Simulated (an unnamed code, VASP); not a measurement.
# MoSeS in two plane-wave programs, part 2 of 3

Wanted: the spread between two codes on one cell, functional and k mesh. The cell is taken from a series of runs on this material, whose earlier steps may have relaxed, scaled, displaced or heated it; both programs get it as it stands.

VASP 6.6.1 and the unnamed code.

So far: The structure; the unnamed code: zone-centre phonons, PBEsol, pair 1.

## (3) VASP: zone-centre phonons, PBEsol, pair 1

Level of this step: PBEsol, no spin polarisation; plane waves and PAW (Mo_sv, S, Se) (VASP).

The same cell, functional and mesh now go to VASP, with its own data sets.

Lines of VASP's logs that name or quote its potential files are left out.

INCAR

```
SYSTEM = MoSeS
PREC = Accurate
ENCUT = 500
EDIFF = 1E-08
NELM = 120
ISMEAR = 0
SIGMA = 0.01
LREAL = .FALSE.
ALGO = Normal
GGA = PS
NBANDS = 19
LASPH = .TRUE.
LORBIT = 11
LWAVE = .FALSE.
LCHARG = .FALSE.
ISIF = 2
LDIPOL = .TRUE.
IDIPOL = 3
DIPOL = 0.5 0.5 0.328
LVHAR = .TRUE.
IBRION = 8
GGA_COMPAT = .FALSE.
EFERMI = MIDGAP
NELMDL = -8
KPAR = 2
```

POSCAR

```
MoSeS
1.0
    3.3632635976      0.0000000000      0.0000000000
   -1.6816317988      2.7739730620      0.0000000000
    0.0000000000      0.0000000000     30.4000000000
Mo S Se
1 1 1
Direct
    0.3311704045      0.6623408090      0.3297317125
    0.6678310019      0.3356620039      0.3789726102
    0.6676652603      0.3353305205      0.2748483088
```

KPOINTS

```
Automatic mesh
0
Gamma
12 12 1
0 0 0
```

PAW data sets: Mo_sv, S and Se (PBE family, release 64).

Launch:

```bash
mpirun -np 2 vasp_std
```

Numbers of over 12 decimals in the logs are rounded to 6 here.

The log of the run:

```text
[banner, memory and clock lines left out]
running    2 mpi-ranks, on    1 nodes
 distrk:  each k-point on    1 cores,    2 groups
 distr:  one band on    1 cores,    1 groups

 POSCAR found type information on POSCAR MoS Se
 POSCAR found :  3 types and       3 ions
|                                                                             |
|               ----> ADVICE to this user running VASP <----                  |
|                                                                             |
|     You enforced a specific xc type in the INCAR file but a different       |
|     [... a line on the potential file left out ...]
|     I HOPE YOU KNOW WHAT YOU ARE DOING!                                     |
|                                                                             |

 LDA part: xc-table for (Slater+PW92), standard interpolation
 POSCAR, INCAR and KPOINTS ok, starting setup
 FFT: planning ... GRIDC
 FFT: planning ... GRID_SOFT
 FFT: planning ... GRID
 WAVECAR not read
 entering main loop
       N       E                     dE             d eps       ncg     rms          rms(c)
DAV:   1     0.147863856627E+03    0.14786E+03   -0.12397E+04  2306   0.983E+02
DAV:   2    -0.104031760890E+02   -0.15827E+03   -0.15446E+03  2342   0.208E+02
DAV:   3    -0.235952483588E+02   -0.13192E+02   -0.13104E+02  2261   0.555E+01
DAV:   4    -0.237655490937E+02   -0.17030E+00   -0.16952E+00  2125   0.686E+00
DAV:   5    -0.237687357908E+02   -0.31867E-02   -0.31847E-02  2165   0.930E-01
DAV:   6    -0.237688423228E+02   -0.10653E-03   -0.10653E-03  2175   0.158E-01
DAV:   7    -0.237688473627E+02   -0.50399E-05   -0.50398E-05  2247   0.310E-02
DAV:   8    -0.237688475704E+02   -0.20765E-06   -0.20750E-06  2188   0.587E-03    0.211E+01
DAV:   9    -0.228093243272E+02    0.95952E+00   -0.10374E+01  1741   0.196E+01    0.703E+00
DAV:  10    -0.226308231788E+02    0.17850E+00   -0.56383E+00  1784   0.133E+01    0.545E+00
DAV:  11    -0.224104642081E+02    0.22036E+00   -0.12100E+00  1768   0.648E+00    0.125E+00
DAV:  12    -0.224079917324E+02    0.24725E-02   -0.47405E-02  2018   0.138E+00    0.683E-01
DAV:  13    -0.224051998668E+02    0.27919E-02   -0.12505E-02  1899   0.767E-01    0.175E-01
DAV:  14    -0.224049109415E+02    0.28893E-03   -0.14894E-03  2127   0.228E-01    0.689E-02
[...]
DAV:  24    -0.224054699576E+02   -0.51066E-05   -0.10801E-07  1732   0.104E-03    0.336E-04
DAV:  25    -0.224054730201E+02   -0.30625E-05   -0.75626E-08  1795   0.917E-04    0.415E-04
DAV:  26    -0.224054748806E+02   -0.18605E-05   -0.39908E-08  1683   0.588E-04    0.291E-04
DAV:  27    -0.224054751279E+02   -0.24726E-06   -0.54615E-11  1568   0.117E-04    0.894E-05
DAV:  28    -0.224054756561E+02   -0.52823E-06   -0.42522E-09  1638   0.169E-04    0.337E-05
DAV:  29    -0.224054757253E+02   -0.69173E-07    0.75597E-10  1357   0.498E-05    0.341E-05
DAV:  30    -0.224054757712E+02   -0.45919E-07    0.80601E-10  1184   0.429E-05    0.125E-05
DAV:  31    -0.224054757769E+02   -0.57439E-08    0.99956E-10  1171   0.268E-05
   1 F= -.22405476E+02 E0= -.22405476E+02  d E =0.000000E+00
 Linear response reoptimize wavefunctions to high precision
DAV:   1    -0.224054757790E+02   -0.21196E-08    0.99992E-10  1218   0.141E-05
DAV:   2    -0.224054757790E+02    0.25466E-10    0.10237E-09  1159   0.433E-06
DAV:   3    -0.224054757790E+02   -0.29104E-10    0.10230E-09  1123   0.203E-06
 Linear response DOF=           9
 Linear response progress:
  Degree of freedom:   1/  9
       N       E                     dE             d eps       ncg     rms          rms(c)
RMM:   1    -0.780939925237E+00   -0.78094E+00    0.36999E+00  3053   0.206E+01
RMM:   2    -0.575447246182E+00    0.20549E+00   -0.28866E-01  4232   0.368E+00    0.173E-01
RMM:   3    -0.574833353776E+00    0.61389E-03   -0.78078E-03  5659   0.552E-01    0.945E-02
RMM:   4    -0.573858489897E+00    0.97486E-03   -0.78916E-04  6421   0.171E-01    0.330E-02
RMM:   5    -0.573697613156E+00    0.16088E-03   -0.90475E-05  6650   0.522E-02    0.613E-03
[...]
RMM:   7    -0.948450839472E-01   -0.94475E-05   -0.29150E-07  4816   0.146E-03    0.565E-04
RMM:   8    -0.948448324190E-01    0.25153E-06    0.38769E-08  5118   0.447E-04    0.227E-04
RMM:   9    -0.948442804988E-01    0.55192E-06   -0.18803E-08  5238   0.137E-04    0.890E-05
RMM:  10    -0.948436253492E-01    0.65515E-06   -0.27506E-08  4855   0.113E-04    0.130E-05
RMM:  11    -0.948437202781E-01   -0.94929E-07   -0.53642E-08  5423   0.515E-05    0.589E-06
RMM:  12    -0.948437686789E-01   -0.48401E-07    0.11037E-08  5113   0.407E-05    0.146E-06
RMM:  13    -0.948437574451E-01    0.11234E-07   -0.87024E-09  5119   0.364E-05    0.584E-07
RMM:  14    -0.948437541298E-01    0.33152E-08   -0.61337E-09  4267   0.354E-05    0.258E-07
 first order change of Fermi-energy  -0.51511E-03
 force on displaced ion       2 direction 1 :  -8.967   0.000  -0.004
 Linear response progress:
  Degree of freedom:   5/  9
       N       E                     dE             d eps       ncg     rms          rms(c)
RMM:   1    -0.108035029543E+00   -0.10804E+00   -0.12788E-01  4016   0.176E+00
RMM:   2    -0.926798213736E-01    0.15355E-01   -0.12667E-02  2696   0.560E-01    0.128E-01
RMM:   3    -0.930385660717E-01   -0.35874E-03   -0.47579E-04  2744   0.126E-01    0.732E-02
[...]
RMM:   8    -0.143498078524E+00   -0.11593E-03   -0.49475E-06  2689   0.864E-03    0.250E-03
RMM:   9    -0.143523870545E+00   -0.25792E-04   -0.79418E-07  2660   0.321E-03    0.194E-03
RMM:  10    -0.143609832902E+00   -0.85962E-04   -0.29175E-06  2774   0.490E-03    0.941E-04
RMM:  11    -0.143623547235E+00   -0.13714E-04   -0.45080E-07  2788   0.165E-03    0.405E-04
RMM:  12    -0.143636180553E+00   -0.12633E-04   -0.48450E-07  2869   0.145E-03    0.266E-04
RMM:  13    -0.143639160341E+00   -0.29798E-05   -0.24330E-07  2971   0.107E-03    0.151E-04
RMM:  14    -0.143641135812E+00   -0.19755E-05   -0.29197E-08  2900   0.526E-04    0.799E-05
[...]
RMM:  19    -0.143636549546E+00    0.36233E-06    0.46315E-09  3066   0.685E-05    0.314E-06
RMM:  20    -0.143636494494E+00    0.55052E-07   -0.48856E-08  2953   0.527E-05    0.107E-06
RMM:  21    -0.143636511538E+00   -0.17044E-07   -0.57451E-08  2814   0.464E-05    0.604E-07
RMM:  22    -0.143636538161E+00   -0.26623E-07   -0.17285E-08  2836   0.450E-05    0.599E-07
RMM:  23    -0.143636586510E+00   -0.48349E-07   -0.51648E-08  2745   0.434E-05    0.484E-07
RMM:  24    -0.143636629177E+00   -0.42667E-07   -0.82890E-09  2843   0.432E-05    0.475E-07
RMM:  25    -0.143636642907E+00   -0.13730E-07   -0.26737E-08  2571   0.427E-05    0.141E-07
RMM:  26    -0.143636651769E+00   -0.88621E-08   -0.48670E-08  2593   0.427E-05    0.100E-07
 first order change of Fermi-energy  -0.30564E+00
 force on displaced ion       2 direction 3 :  -0.000  -0.754  -9.618
 Linear response progress:
  Degree of freedom:   7/  9
       N       E                     dE             d eps       ncg     rms          rms(c)
RMM:   1    -0.770197059415E-01   -0.77020E-01   -0.20199E-02  6892   0.127E+00
RMM:   2    -0.702438214122E-01    0.67759E-02   -0.67758E-03  4710   0.378E-01    0.885E-02
RMM:   3    -0.703846866724E-01   -0.14087E-03   -0.45672E-04  4935   0.789E-02    0.526E-02
RMM:   4    -0.705325004559E-01   -0.14781E-03   -0.61635E-05  4886   0.432E-02    0.690E-03
RMM:   5    -0.705079233565E-01    0.24577E-04   -0.58705E-06  5176   0.102E-02    0.213E-03
RMM:   6    -0.705047096210E-01    0.32137E-05   -0.83625E-07  5415   0.279E-03    0.725E-04
RMM:   7    -0.705062647099E-01   -0.15551E-05    0.10549E-07  4969   0.721E-04    0.253E-04
RMM:   8    -0.705066803146E-01   -0.41560E-06   -0.11521E-09  4945   0.320E-04    0.635E-05
RMM:   9    -0.705067505231E-01   -0.70209E-07    0.77905E-09  5493   0.114E-04    0.334E-05
RMM:  10    -0.705067657386E-01   -0.15215E-07    0.23606E-10  5064   0.559E-05    0.594E-06
RMM:  11    -0.705067921966E-01   -0.26458E-07    0.59505E-09  5471   0.309E-05    0.276E-06
RMM:  12    -0.705067981901E-01   -0.59934E-08    0.19060E-09  5034   0.243E-05    0.725E-07
 first order change of Fermi-energy  -0.41946E-03
 force on displaced ion       3 direction 1 :  -8.174  -0.001  -0.002
 Linear response progress:
  Degree of freedom:   8/  9
       N       E                     dE             d eps       ncg     rms          rms(c)
RMM:   1    -0.749125887951E-01   -0.74913E-01   -0.18472E-02  3966   0.127E+00
RMM:   2    -0.686963041769E-01    0.62163E-02   -0.68733E-03  2705   0.373E-01    0.883E-02
RMM:   3    -0.688334635601E-01   -0.13716E-03   -0.55540E-04  2854   0.786E-02    0.533E-02
RMM:   4    -0.689755001652E-01   -0.14204E-03   -0.70860E-05  2837   0.432E-02    0.108E-02
RMM:   5    -0.689658661434E-01    0.96340E-05   -0.71173E-06  2703   0.130E-02    0.487E-03
RMM:   6    -0.689509781871E-01    0.14888E-04   -0.11788E-06  2929   0.594E-03    0.111E-03
RMM:   7    -0.689505028119E-01    0.47538E-06   -0.12982E-07  3154   0.139E-03    0.485E-04
RMM:   8    -0.689517882135E-01   -0.12854E-05   -0.32036E-11  3013   0.385E-04    0.189E-04
RMM:   9    -0.689522508999E-01   -0.46269E-06   -0.12640E-08  2969   0.179E-04    0.405E-05
RMM:  10    -0.689522266709E-01    0.24229E-07    0.49473E-10  3078   0.659E-05    0.130E-05
RMM:  11    -0.689522105413E-01    0.16130E-07   -0.84901E-09  3052   0.361E-05    0.400E-06
RMM:  12    -0.689522102274E-01    0.31385E-09   -0.12907E-08  2958   0.261E-05    0.197E-06
 first order change of Fermi-energy   0.51425E-01
 force on displaced ion       3 direction 2 :   0.000  -8.600   0.635
 Linear response progress:
  Degree of freedom:   9/  9
       N       E                     dE             d eps       ncg     rms          rms(c)
RMM:   1    -0.158750467669E+00   -0.15875E+00   -0.10354E-01  4238   0.182E+00
RMM:   2    -0.125797524132E+00    0.32953E-01   -0.19150E-02  2775   0.637E-01    0.311E-01
RMM:   3    -0.121629490991E+00    0.41680E-02   -0.17635E-02  2821   0.398E-01    0.224E-01
[... 13 lines left out ...]
RMM:  17    -0.120750098901E+00    0.11900E-05    0.18980E-08  2948   0.120E-04    0.174E-05
RMM:  18    -0.120749320897E+00    0.77800E-06   -0.12203E-08  2922   0.822E-05    0.100E-05
RMM:  19    -0.120748987862E+00    0.33304E-06   -0.71171E-09  3011   0.571E-05    0.676E-06
RMM:  20    -0.120748882384E+00    0.10548E-06   -0.18783E-09  2987   0.515E-05    0.228E-06
RMM:  21    -0.120748892293E+00   -0.99088E-08    0.18237E-08  2888   0.365E-05    0.124E-06
 first order change of Fermi-energy  -0.79523E+00
 force on displaced ion       3 direction 3 :   0.000   0.637  -8.871
 Linear response finished
```

From OUTCAR (step 3):

```text
ion  position               nearest neighbor table
   1  0.331  0.662  0.330-   2 2.39   2 2.43   2 2.43   3 2.50   3 2.54   3 2.54
   2  0.668  0.336  0.379-   1 2.39   1 2.43   1 2.43
   3  0.668  0.335  0.275-   1 2.50   1 2.54   1 2.54

  LATTYP: Found a base centered orthorhombic cell.
 ALAT       =     3.3632635976
 B/A-ratio  =     1.6495721977
 C/A-ratio  =     9.0388395431

 Subroutine GETGRP returns: Found  2 space group operations
 (whereof  2 operations were pure point group operations)

The static configuration has the point symmetry C_1h.

 Found     43 irreducible k-points:

   k-points           NKPTS =     43   k-points in BZ     NKDIM =     43   number of bands    NBANDS=     19

   dimension x,y,z NGX =    28 NGY =   24 NGZ =  224
   dimension x,y,z NGXF=    56 NGYF=   48 NGZF=  448

   ENCUT  =  500.0 eV  36.75 Ry    6.06 a.u.   6.13  5.91 55.43*2*pi/ulx,y,z

   NELECT =      26.0000    total number of electrons

 k-points in reciprocal lattice and weights: Automatic mesh
   0.00000000  0.00000000  0.00000000       0.007
   0.08333333 -0.00000000  0.00000000       0.028
   0.16666667  0.00000000  0.00000000       0.028
   0.25000000  0.00000000  0.00000000       0.028
   0.33333333 -0.00000000  0.00000000       0.028
   0.41666667  0.00000000  0.00000000       0.028
   0.50000000  0.00000000  0.00000000       0.014
   0.00000000  0.08333333  0.00000000       0.014
   0.08333333  0.08333333  0.00000000       0.028
[...]
0.16666667  0.41666667  0.00000000       0.014
   0.00000000  0.50000000  0.00000000       0.007

 dipolmoment           0.000000      0.000000      0.035240 electrons x Angstroem

 average (electrostatic) potential at core
       1 -84.6325       2 -94.5004       3 -61.1898

  Total       -3.0416609     -0.8261774      0.0669905      0.0000000     -0.0050618      0.0000000
  in kB      -17.1824327     -4.6671005      0.3784314      0.0000000     -0.0285941      0.0000000
  external PRESSURE =      -7.1570339 kB  Pullay stress =       0.0000000 kB

  energy-cutoff  :      500.00
  volume of cell :      283.62
      direct lattice vectors                 reciprocal lattice vectors
     3.363263598  0.000000000  0.000000000     0.297330248  0.180246884  0.000000000
    -1.681631799  2.773973062  0.000000000     0.000000000  0.360493767  0.000000000
     0.000000000  0.000000000 30.400000000     0.000000000  0.000000000  0.032894737

 POSITION                                       TOTAL-FORCE (eV/Angst)
 -----------------------------------------------------------------------------------
      0.00000      1.83732     10.02384        -0.000000     -0.001850      0.038865
      1.68163      0.93112     11.52077         0.000000     -0.000660      0.005348
      1.68163      0.93020      8.35539        -0.000000      0.002510     -0.044213
 -----------------------------------------------------------------------------------
    total drift:                                0.000007     -0.000171     -0.000557

 Eigenvectors and eigenvalues of the dynamical matrix
 ----------------------------------------------------

   1 f  =   13.800871 THz    86.713430 2PiTHz  460.347507 cm-1    57.075791 meV
             X         Y         Z           dx          dy          dz
      0.000000  1.837316 10.023844     0.000000    0.028028    0.874280
      1.681632  0.931117 11.520767    -0.000000   -0.060449   -0.469983
      1.681632  0.930198  8.355389    -0.000000    0.007646   -0.101251

   2 f  =   10.479554 THz    65.844983 2PiTHz  349.560310 cm-1    43.339935 meV
             X         Y         Z           dx          dy          dz
      0.000000  1.837316 10.023844    -0.000000   -0.615591    0.108145
      1.681632  0.931117 11.520767     0.000000    0.736191    0.098440
      1.681632  0.930198  8.355389     0.000000    0.209624   -0.117225

   3 f  =   10.118668 THz    63.577464 2PiTHz  337.522424 cm-1    41.847428 meV
             X         Y         Z           dx          dy          dz
      0.000000  1.837316 10.023844     0.622937   -0.000000   -0.000000
      1.681632  0.931117 11.520767    -0.754745    0.000000    0.000000
      1.681632  0.930198  8.355389    -0.205693   -0.000000   -0.000000

   4 f  =    9.265525 THz    58.217012 2PiTHz  309.064654 cm-1    38.319116 meV
             X         Y         Z           dx          dy          dz
      0.000000  1.837316 10.023844    -0.000000   -0.102602   -0.270501
      1.681632  0.931117 11.520767     0.000000    0.143831   -0.671140
      1.681632  0.930198  8.355389    -0.000000    0.021221    0.666885

   5 f  =    6.156595 THz    38.683030 2PiTHz  205.361918 cm-1    25.461621 meV
             X         Y         Z           dx          dy          dz
      0.000000  1.837316 10.023844    -0.000000   -0.382220   -0.039346
      1.681632  0.931117 11.520767    -0.000000   -0.527557   -0.015633
      1.681632  0.930198  8.355389     0.000000    0.757495   -0.000820

   6 f  =    6.032087 THz    37.900718 2PiTHz  201.208752 cm-1    24.946695 meV
             X         Y         Z           dx          dy          dz
      0.000000  1.837316 10.023844     0.385119   -0.000000   -0.000000
      1.681632  0.931117 11.520767     0.524757   -0.000000   -0.000000
      1.681632  0.930198  8.355389    -0.759153    0.000000   -0.000000

   7 f/i=    0.000860 THz     0.005401 2PiTHz    0.028672 cm-1     0.003555 meV
             X         Y         Z           dx          dy          dz
      0.000000  1.837316 10.023844     0.680905    0.000000   -0.000000
      1.681632  0.931117 11.520767     0.393688    0.000000   -0.000000
      1.681632  0.930198  8.355389     0.617558    0.000000    0.000000

   8 f/i=    0.001823 THz     0.011455 2PiTHz    0.060810 cm-1     0.007539 meV
             X         Y         Z           dx          dy          dz
      0.000000  1.837316 10.023844    -0.000000    0.680911   -0.000089
      1.681632  0.931117 11.520767    -0.000000    0.393537   -0.000138
      1.681632  0.930198  8.355389    -0.000000    0.617648    0.000053

   9 f/i=    5.166866 THz    32.464375 2PiTHz  172.348088 cm-1    21.368430 meV
             X         Y         Z           dx          dy          dz
      0.000000  1.837316 10.023844    -0.000000   -0.001717    0.386289
      1.681632  0.931117 11.520767    -0.000000   -0.022216    0.564582
      1.681632  0.930198  8.355389    -0.000000    0.016167    0.728883

 ELASTIC MODULI CONTR FROM IONIC RELAXATION (kBar)
 Direction    XX          YY          ZZ          XY          YZ          ZX
 --------------------------------------------------------------------------------
 XX         -84.3702    -49.8620   -188.9432      0.0000     -2.6515      0.0000
 YY         -49.8620    -78.5434   -172.8943     -0.0000     -4.1022     -0.0000
 ZZ        -188.9432   -172.8943   -511.9394     -0.0000     -2.0160     -0.0000
 XY           0.0000     -0.0000     -0.0000     -5.8036      0.0000      2.1726
 YZ          -2.6515     -4.1022     -2.0160      0.0000   -258.7679      0.0000
 ZX           0.0000     -0.0000     -0.0000      2.1726      0.0000   -214.5708
 --------------------------------------------------------------------------------

 vacuum level on the upper side and lower side of the slab         2.766         2.083
```

This run has no spin polarisation, so a moment on Mo, if there is one, isn't seen. The gap is read on the k-mesh alone, so it is an upper bound where the band edges lie off the mesh. Energies printed during the response cycles are not total energies of the cell. The PAW data sets were made with PBE, which is usual practice but a small mismatch for other functionals.

## (4) Side by side

Known differences besides the potentials themselves: fixed occupations in the unnamed code, narrow Gaussian smearing in VASP; the unnamed code cuts the interaction across the vacuum, VASP repeats the sheet with a dipole correction (LDIPOL); the data sets hold 36 valence electrons in the unnamed code (on its PAW soft_1 files) and 26 in VASP; the cutoff is 420 eV in the unnamed code and 500 eV in VASP; the unnamed code makes its cores anew for this functional, VASP keeps those of its PBE data sets. Total energies have different zeros and are not compared.

Compared:

```tsv
quantity	unnamed code	VASP	difference
frequency 1 of the sorted lists (cm⁻¹)	0.0	-172.3	+172.3
```

That frequency is where the two lists differ most. Here are all the zone-centre modes by rising frequency (cm⁻¹; imaginary ones negative). Three are rigid translations and should lie at zero:

```tsv
program	modes
unnamed code	0.0, 0.0, 0.0, 200.8, 204.5, 288.8, 337.6, 348.1, 431.4
VASP	-172.3, -0.1, 0.0, 201.2, 205.4, 309.1, 337.5, 349.6, 460.3
```

Not compared: the zone-centre modes one by one (VASP has an acoustic mode far from zero). Where the cell holds vacuum, a pressure given here is an average over it and none of the material.

## Correction: the dipole correction in a response run

The input of VASP's phonon run in step 3 combines linear response (IBRION = 8) with the dipole correction (LDIPOL). VASP doesn't warn of that, but in this version the combination can spoil the modes that move atoms along the normal. The modes show it: a free slab can be moved in any direction at no cost, so three of them must be zero, yet only two lie within 10 cm⁻¹ of zero.

The rerun leaves the dipole correction out. Changes to INCAR:

```diff
-LDIPOL = .TRUE.
-IDIPOL = 3
-DIPOL = 0.5 0.5 0.328
-LVHAR = .TRUE.
-KPAR = 2
+KPAR = 8
```

KPAR shares the k points among the ranks. The runs of the test:

| run | LDIPOL |
| --- | --- |
| first run | on |
| rerun | off |
| finite displacements | on |

The modes in cm⁻¹, with imaginary ones negative and each column sorted, so that a row need not be the same vibration throughout:

| no. | first run | rerun | finite displacements | unnamed code, unchanged |
| --- | --- | --- | --- | --- |
| 1 | -172.3 | -0.1 | 0.0 | 0.0 |
| 2 | -0.1 | 0.0 | 0.0 | 0.0 |
| 3 | 0.0 | 0.0 | 0.0 | 0.0 |
| 4 | 201.2 | 201.2 | 201.2 | 200.8 |
| 5 | 205.4 | 204.9 | 204.8 | 204.5 |
| 6 | 309.1 | 289.9 | 289.8 | 288.8 |
| 7 | 337.5 | 337.5 | 337.5 | 337.6 |
| 8 | 349.6 | 348.0 | 348.0 | 348.1 |
| 9 | 460.3 | 431.5 | 431.5 | 431.4 |

Finite displacements (IBRION = 6) are an independent check, and do work with the dipole correction. Row by row, the rerun and that check differ by at most 0.1 cm⁻¹. The first run was on 2 MPI ranks of Intel Xeon 6975P-C (Granite Rapids), shared host. The new runs used another build of VASP 6.6.1, on 8 MPI ranks of AMD EPYC (Zen 4) in a virtual machine, shared host.

Row by row, the first run and the rerun differ most at no. 1 (-172.3 against -0.1 cm⁻¹), no. 6 (309.1 against 289.9 cm⁻¹) and no. 9 (460.3 against 431.5 cm⁻¹). Row by row, the rerun and the unnamed code differ by at most 1.2 cm⁻¹. These values supersede the first ones. Other numbers and conclusions above still rest on the first settings, and may be off too.

(Part 2 of 3 ends here.)

[Lines on the potential files, build, host, timing and source positions are cut from VASP's logs without a mark.]

[Logs are printed without paths, hosts, clocks, repeated set-up lines and the standing remarks that a program may print on its own settings, such as how far it seeks lower states.]

[Hosts, paths, dates, database ids (printed as entryN), source tags and the programs' standing remarks are cut or masked in the printed files.]

[VASP runs that did not converge can be left out without a line of their own.]
